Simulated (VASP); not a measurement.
# TlCl (Fm-3m) in VASP: further runs

Aim: see how the results for TlCl move with the level of theory and the settings. Levels: PBE, LDA. Tasks: G0W0 quasiparticle levels, RPA correlation energy.

Program: VASP 6.6.1. These are calculated values, not measurements. Logs are shortened: lines on timing, memory, paths and dates and some standing lists are left out, and cuts for length are marked.

## (1) The crystal as given

Symmetry: Fm-3m, No. 225, cubic system. The conventional cell has a = 6.439 Å, b = 6.439 Å, c = 6.439 Å, α = 90.00°, β = 90.00°, γ = 90.00°. Around Tl (site symmetry m-3m) lie 6 Cl at 3.22 Å. Cl (site symmetry m-3m) has 6 Tl at 3.22 Å as nearest neighbours.

The cell comes from a database or a generator and needn't be the stable form of this composition.

## (2) G0W0 quasiparticle levels, PBE

Contents of POSCAR:

```
TlCl
1.0
    0.0000000000      3.2195507644      3.2195507644
    3.2195507644      0.0000000000      3.2195507644
    3.2195507644      3.2195507644      0.0000000000
Tl Cl
1 1
Direct
    0.0000000000      0.0000000000      0.0000000000
    0.5000000000      0.5000000000      0.5000000000
```

Contents of INCAR.step1:

```
PREC     = Accurate       # precision mode
ENCUT    = 500            # plane-wave cutoff, eV
EDIFF    = 1E-8           # SCF threshold, eV
ISMEAR   = 0              # smearing method
SIGMA    = 0.01           # smearing width, eV
LREAL    = F              # projectors in reciprocal space
LASPH    = T              # aspherical terms in the spheres
NELM     = 80             # most SCF steps
ALGO     = Normal         # electronic algorithm
LWAVE    = T              # write WAVECAR
LCHARG   = F              # write CHGCAR
GGA      = PE             # functional
```

Contents of INCAR.step2:

```
PREC     = Accurate       # precision mode
ENCUT    = 500            # plane-wave cutoff, eV
EDIFF    = 1E-8           # SCF threshold, eV
ISMEAR   = 0              # smearing method
SIGMA    = 0.01           # smearing width, eV
LREAL    = F              # projectors in reciprocal space
LASPH    = T              # aspherical terms in the spheres
NELM     = 1              # most SCF steps
ALGO     = Exact          # electronic algorithm
LWAVE    = T              # write WAVECAR
LCHARG   = F              # write CHGCAR
GGA      = PE             # functional
NBANDS   = 162            # bands
LOPTICS  = T              # frequency-dependent dielectric function
ISTART   = 1
```

Contents of INCAR.step3:

```
PREC     = Accurate       # precision mode
ENCUT    = 500            # plane-wave cutoff, eV
EDIFF    = 1E-8           # SCF threshold, eV
ISMEAR   = 0              # smearing method
SIGMA    = 0.01           # smearing width, eV
LREAL    = F              # projectors in reciprocal space
LASPH    = T              # aspherical terms in the spheres
ALGO     = EVGW0          # electronic algorithm
LWAVE    = F              # write WAVECAR
LCHARG   = F              # write CHGCAR
GGA      = PE             # functional
NELMGW   = 1            
NBANDS   = 162            # bands
ENCUTGW  = 100            # cutoff of the response function
NOMEGA   = 64             # frequency points
PRECFOCK = Fast         
ISTART   = 1            
NBANDSGW = 19
```

Contents of KPOINTS:

```
regular mesh
0
Gamma
  4 4 4
```

Potentials or basis: VASP PAW PBE potentials, release 64 (Tl_d_GW, Cl_GW).

Launch:

```
cat potpaw_PBE.64/Tl_d_GW/POTCAR potpaw_PBE.64/Cl_GW/POTCAR > POTCAR
cp INCAR.step1 INCAR
mpirun -np 1 vasp_std > vasp.out
cp INCAR.step2 INCAR
mpirun -np 1 vasp_std > vasp.out
cp INCAR.step3 INCAR
mpirun -np 1 vasp_std > vasp.out
```

OUTCAR:

```text
PREC = Accurate
   ENCUT = 500
   EDIFF = 1E-8
   ISMEAR = 0
   LREAL = F
   LASPH = T
   GGA = PE
   NELMGW = 1
   ENCUTGW = 100
   PRECFOCK = Fast
   ISTART = 1

 ion  position               nearest neighbor table
   1  0.000  0.000  0.000-
   2  0.500  0.500  0.500-

  LATTYP: Found a face centered cubic cell.
 ALAT       =     6.4391015288

  Lattice vectors:

 A1 = (   0.0000000000,   3.2195507644,   3.2195507644)
 A2 = (   3.2195507644,   0.0000000000,   3.2195507644)
 A3 = (   3.2195507644,   3.2195507644,   0.0000000000)

Analysis of symmetry for initial positions (statically):
=====================================================================
 Subroutine PRICEL returns:
 Original cell was already a primitive cell.

 Routine SETGRP: Setting up the symmetry group for a
 face centered cubic supercell.

 Subroutine GETGRP returns: Found 48 space group operations
 (whereof 48 operations were pure point group operations)
 out of a pool of 48 trial point group operations.

The static configuration has the point symmetry O_h .

Analysis of symmetry for dynamics (positions and initial velocities):
=====================================================================
 Subroutine PRICEL returns:
 Original cell was already a primitive cell.

 Routine SETGRP: Setting up the symmetry group for a
 face centered cubic supercell.

 Subroutine GETGRP returns: Found 48 space group operations
 (whereof 48 operations were pure point group operations)
 out of a pool of 48 trial point group operations.

The dynamic configuration has the point symmetry O_h .

 Subroutine INISYM returns: Found 48 space group operations
 (whereof 48 operations are pure point group operations),
 and found     1 'primitive' translations

----------------------------------------------------------------------------------------

                                     Primitive cell

  volume of cell :      66.7446

  direct lattice vectors                    reciprocal lattice vectors
     0.000000000  3.219550764  3.219550764    -0.155301170  0.155301170  0.155301170
     3.219550764  0.000000000  3.219550764     0.155301170 -0.155301170  0.155301170
     3.219550764  3.219550764  0.000000000     0.155301170  0.155301170 -0.155301170

  length of vectors
     4.553132356  4.553132356  4.553132356     0.268989517  0.268989517  0.268989517

  position of ions in fractional coordinates (direct lattice)
     0.000000000  0.000000000  0.000000000
     0.500000000  0.500000000  0.500000000

  ion indices of the primitive-cell ions
   primitive index   ion index
                 1           1
                 2           2

----------------------------------------------------------------------------------------

 KPOINTS: regular mesh

Automatic generation of k-mesh.
 Grid dimensions read from file:
 generate k-points for:    4    4    4

 Generating k-lattice:

  Cartesian coordinates                     Fractional coordinates (reciprocal lattice)
    -0.038825292  0.038825292  0.038825292     0.250000000  0.000000000  0.000000000
     0.038825292 -0.038825292  0.038825292     0.000000000  0.250000000  0.000000000
     0.038825292  0.038825292 -0.038825292     0.000000000  0.000000000  0.250000000

  Length of vectors
     0.067247379  0.067247379  0.067247379

  Shift w.r.t. Gamma in fractional coordinates (k-lattice)
     0.000000000  0.000000000  0.000000000

 Subroutine IBZKPT returns following result:
 ===========================================

 Found      8 irreducible k-points:

 Following reciprocal coordinates:
            Coordinates               Weight
  0.000000  0.000000  0.000000      1.000000
  0.250000  0.000000  0.000000      8.000000
  0.500000  0.000000  0.000000      4.000000
  0.250000  0.250000  0.000000      6.000000
  0.500000  0.250000  0.000000     24.000000
 -0.250000  0.250000  0.000000     12.000000
  0.500000  0.500000  0.000000      3.000000
 -0.250000  0.500000  0.250000      6.000000
   k-points           NKPTS =      8   k-points in BZ     NKDIM =     64   number of bands    NBANDS=    162
   number of dos      NEDOS =    301   number of ions     NIONS =      2
   total plane-waves  NPLWV =  46656
   dimension x,y,z NGX =    36 NGY =   36 NGZ =   36
   dimension x,y,z NGXF=    72 NGYF=   72 NGZF=   72
   ions per type =               1   1
   NGX,Y,Z   is equivalent  to a cutoff of  13.14, 13.14, 13.14 a.u.
   NGXF,Y,Z  is equivalent  to a cutoff of  26.29, 26.29, 26.29 a.u.
 SYSTEM =  unknown system
   PREC   = accura    normal or accurate (medium, high low for compatibility)
   ISTART =      1    job   : 0-new  1-cont  2-samecut
   ICHARG =      0    charge: 1-file 2-atom 10-const
   ISPIN  =      1    spin polarized calculation?
   LNONCOLLINEAR =      F non collinear calculations
   LSORBIT =      F    spin-orbit coupling
   LASPH  =      T    aspherical Exc in radial PAW
   ENCUT  =  500.0 eV  36.75 Ry    6.06 a.u.   8.30  8.30  8.30*2*pi/ulx,y,z
   NELM   =     60;   NELMIN=  2; NELMDL=  0     # of ELM steps
   EDIFF  = 0.1E-07   stopping-criterion for ELM
   LREAL  =      F    real-space projection
   EDIFFG = 0.1E-06   stopping-criterion for IOM
   NSW    =      0    number of steps for IOM
   IBRION =     -1    ionic relax: 0-MD 1-quasi-New 2-CG
   NFREE  =      0    steps in history (QN), initial steepest desc. (CG)
   ISIF   =      0    stress and relaxation
   ISYM   =      3    0-nonsym 1-usesym 2-fastsym
   POTIM  = 0.5000    time-step for ionic-motion
   TEBEG  =    0.0;   TEEND  =   0.0 temperature during run
   PSTRESS=    0.0 pullay stress
   NELECT =      22.0000    total number of electrons
   NUPDOWN=      -1.0000    fix difference up-down
   EMIN   =  10.00;   EMAX   =-10.00  energy-range for DOS
   EFERMI =   0.00;   METHOD = LEGACY
   ISMEAR =     0;   SIGMA  =   0.01  broadening in eV -4-tet -1-fermi 0-gaus
   EFERMI_NEDOS =   21; number of points for ismear=-14 and -15
   IALGO  =     38    algorithm
   IMIX   =      4    mixing-type and parameters
     AMIX     =   0.40;   BMIX     =  1.00
     AMIX_MAG =   1.60;   BMIX_MAG =  1.00
  volume/ion in A,a.u.               =      33.37       225.21
  Fermi-wavevector in a.u.,A,eV,Ry     =   1.130864  2.137023 17.399862  1.278854
  Thomas-Fermi vector in A             =   2.267562
   LORBIT       =      0    0 simple, 1 ext, 2 COOP (PROOUT), +10 PAW based schemes
   GGA     = PE    functional components
   LHFCALC =     T    Hartree Fock is set to
   PRECFOCK=fast      Normal, Fast or Accurate (Low or Medium for compatibility)
   ENCUT4O =  -1.0   cutoff for four orbital integrals eV
   NKREDX  =     1    reduce k-point grid by
   NKREDY  =     1    reduce k-point grid by
   NKREDZ  =     1    reduce k-point grid by
   AEXX    =    1.0000 exact exchange contribution
   HFSCREEN=    0.0000 screening length (either q_TF or 0.3 A-1)
   HFSCREENC=   0.0000 screening length for correlation (either q_TF or 0.3 A-1)
   ENCUTFOCK=  -1.0 apply spherical cutoff to Coloumb kernel
   IVDW    =     0    specifies the selected vdW correction
   LEPSILON=     F    determine dielectric tensor
   LRPA    =     F    only Hartree local field effects (RPA)
   LRPAFORCE           =     F    calculate RPA forces
   ENCUTGW             = 100.0    cutoff for response function in eV
   ENCUTGWSOFT         =  80.0    soft cutoff for Coulomb kernel in GW response function in eV
   ENCUTLF             =  -1.0    cutoff for local field effects
   NELMGW              =     1    number of iterations in solving QP/BSE equation
   NELMHF              =     1    number of iterations in the inner HF iteration
   NKREDLFX            =     1    NKREDLFY  =   1   NKREDLFZ  =   1
 non-spin polarized calculation
 Gauss-broadening in eV      SIGMA  =   0.01
  energy-cutoff  :      500.00
  volume of cell :       66.74
 maximum number of plane-waves:      1708
 NGX is ok and might be reduce to    36
  NGX = 18; NGY = 18; NGZ = 18
   NGX = 17   NGY = 17   NGZ = 17
 maximum number of plane-waves:       169
 NGX is ok and might be reduce to    18

 QP shifts <psi_nk| G(iteration)W_0 |psi_nk>: iteration 1
 for sc-GW calculations column KS-energies equals QP-energies in previous step
 and V_xc(KS)=  KS-energies - (<T + V_ion + V_H > + <T+V_H+V_ion>^1  + <V_x>^1)

 k-point   1 :       0.0000    0.0000    0.0000
  band No.  KS-energies  QP-energies   sigma(KS)   V_xc(KS)     V^pw_x(r,r')   Z            occupation Imag(sigma)

      1    -125.0790    -137.7390     -28.1679     -11.8240     -34.7113       0.7746       2.0000       0.8021
      2     -13.7631     -14.8663     -16.5644     -14.9752     -24.0942       0.6942       2.0000       2.1911
      3      -9.7060     -12.8201     -20.2240     -16.3151     -23.7980       0.7967       2.0000       0.6155
      4      -9.7060     -12.8201     -20.2240     -16.3151     -23.7980       0.7967       2.0000       0.6155
      5      -9.7060     -12.8201     -20.2240     -16.3151     -23.7980       0.7967       2.0000       0.6155
      6      -9.6836     -12.8017     -20.2638     -16.3565     -23.8867       0.7980       2.0000       0.6285
[... 11 lines left out ...]
     18       9.8684      10.5290      -7.4284      -8.2034      -3.6154       0.8525       0.0000      -0.6080
     19      10.7399      10.8649      -4.6630      -4.8098      -0.9895       0.8514       0.0000      -0.6107

 k-point   2 :       0.2500    0.0000    0.0000
  band No.  KS-energies  QP-energies   sigma(KS)   V_xc(KS)     V^pw_x(r,r')   Z            occupation Imag(sigma)

      1    -125.0790    -137.7351     -28.1680     -11.8241     -34.7113       0.7744       2.0000       0.8021
      2     -13.6820     -14.7650     -16.6671     -15.1054     -24.2051       0.6935       2.0000       2.1711
      3      -9.7100     -12.8221     -20.2162     -16.3086     -23.8279       0.7964       2.0000       0.6340
      4      -9.7100     -12.8221     -20.2162     -16.3086     -23.8279       0.7964       2.0000       0.6340
      5      -9.7063     -12.8202     -20.2131     -16.3043     -23.7885       0.7966       2.0000       0.6183
      6      -9.6797     -12.7997     -20.2696     -16.3608     -23.8664       0.7982       2.0000       0.6217
[... 11 lines left out ...]
     18      12.4686      13.3722      -7.0714      -8.1241      -3.1297       0.8584       0.0000      -0.7886
     19      13.1166      14.4571      -8.4790     -10.0642      -4.2998       0.8456       0.0000      -0.8495
[... 96 lines left out ...]
      1    -125.0791    -137.6146     -28.1678     -11.8246     -34.7110       0.7670       2.0000       0.8022
      2     -13.6250     -14.7170     -16.8184     -15.2420     -24.3183       0.6927       2.0000       2.1298
      3      -9.7306     -12.8342     -20.1699     -16.2629     -23.7422       0.7944       2.0000       0.6182
      4      -9.6602     -12.7832     -20.3015     -16.3939     -23.9259       0.7992       2.0000       0.6274
      5      -9.6501     -12.7826     -20.3174     -16.4088     -23.8953       0.8014       2.0000       0.6120
      6      -9.6501     -12.7826     -20.3174     -16.4088     -23.8953       0.8014       2.0000       0.6120
[... 11 lines left out ...]
     18      13.3305      14.6866      -8.4268     -10.0671      -4.2010       0.8268       0.0000      -0.7442
     19      13.3305      14.6866      -8.4268     -10.0671      -4.2010       0.8268       0.0000      -0.7442

 k-point   8 :      -0.2500    0.5000    0.2500
  band No.  KS-energies  QP-energies   sigma(KS)   V_xc(KS)     V^pw_x(r,r')   Z            occupation Imag(sigma)

      1    -125.0791    -137.6048     -28.1678     -11.8249     -34.7111       0.7664       2.0000       0.8022
      2     -13.6046     -14.6937     -16.8267     -15.2660     -24.3398       0.6978       2.0000       2.1319
      3      -9.6923     -12.8115     -20.2393     -16.3315     -23.8357       0.7982       2.0000       0.6257
      4      -9.6923     -12.8115     -20.2393     -16.3315     -23.8357       0.7982       2.0000       0.6257
      5      -9.6923     -12.8115     -20.2393     -16.3315     -23.8357       0.7982       2.0000       0.6257
      6      -9.6501     -12.7816     -20.3181     -16.4088     -23.8955       0.8011       2.0000       0.6120
[... 11 lines left out ...]
     18      13.3286      14.6899      -8.4192     -10.0658      -4.1961       0.8267       0.0000      -0.7385
     19      13.7060      15.1002      -8.7740     -10.4318      -4.5349       0.8410       0.0000      -0.7732
```

It took 6.5 min on 1 thread of Intel Xeon Platinum 8488C (Sapphire Rapids), shared host; peak memory 0.81 GiB.

Results:

```
Band gap on the k mesh, mean-field level : 2.42 eV, direct
Quasiparticle gap                        : 4.01 eV
Least direct quasiparticle gap           : 4.01 eV
```

Mean-field levels at points of the mesh, in eV from the valence-band top:
| k point | band 8 | band 9 | band 10 | band 11 | band 12 | band 13 | band 14 | band 15 |
| --- | --- | --- | --- | --- | --- | --- | --- | --- |
| (0.00, 0.00, 0.00) | -4.01 | -1.83 | -1.83 | -1.83 | 6.91 | 6.91 | 6.91 | 8.92 |
| (0.50, 0.00, 0.00) | -5.00 | -1.66 | -1.66 | 0.00 | 2.42 | 4.77 | 4.77 | 9.45 |
| (0.50, 0.50, 0.00) | -3.52 | -3.03 | -2.28 | -2.28 | 5.01 | 6.24 | 6.24 | 6.52 |

Caveat: the k mesh is coarse (spacing up to 0.42 Å⁻¹), so the values aren't converged; screening cutoff and mesh are small and nothing is extrapolated, so the quasiparticle values aren't converged; spin-orbit coupling is left out, which as a rule narrows the gap of such compounds by several tenths of an eV. A k mesh can miss the band edges.

(Continued in part 2 of 3.)

Refining the calculation:

There is a warning in the output of one of the VASP runs behind these results (TlCl, GW on PBE, 4×4×4 mesh):

```
Automatic setting of frequency mesh for GW failed. Frequency mesh
properly not suitable for determining QP energies. Consider
increasing number of kpoints.
```

The frequency grid, with NOMEGA = 64 and OMEGAMAX left to VASP, is too coarse for a Kohn–Sham gap of 2.42 eV. The warning speaks of k-points, but it appears when OMEGAMAX/NOMEGA is more than about half the Kohn–Sham gap, and a denser frequency grid ends it on the same k mesh.

The run was repeated with these lines in the INCAR, and nothing else changed:

```
NOMEGA = 96
OMEGAMAX = 30
```

The warning no longer appears. A third run, with NOMEGA = 192, tests whether that is enough.

|  | first run | second run | third run |
| --- | --- | --- | --- |
| quasiparticle gap (eV) | 4.01 | 3.63 | 3.62 |

The coarse grid made the gap 0.38 eV wider than the second run's. Refining further moves it by only 0.01 eV, so about 3.62 eV is the value to keep from these settings. The k mesh, the bands and the response cutoff are unchanged, so this says nothing about their convergence.

All runs used VASP 6.6.1, the later ones in a build with local bug fixes that don't change this comparison. The second took 5.0 min on one core of an Intel Xeon 6975P-C, on a shared host.
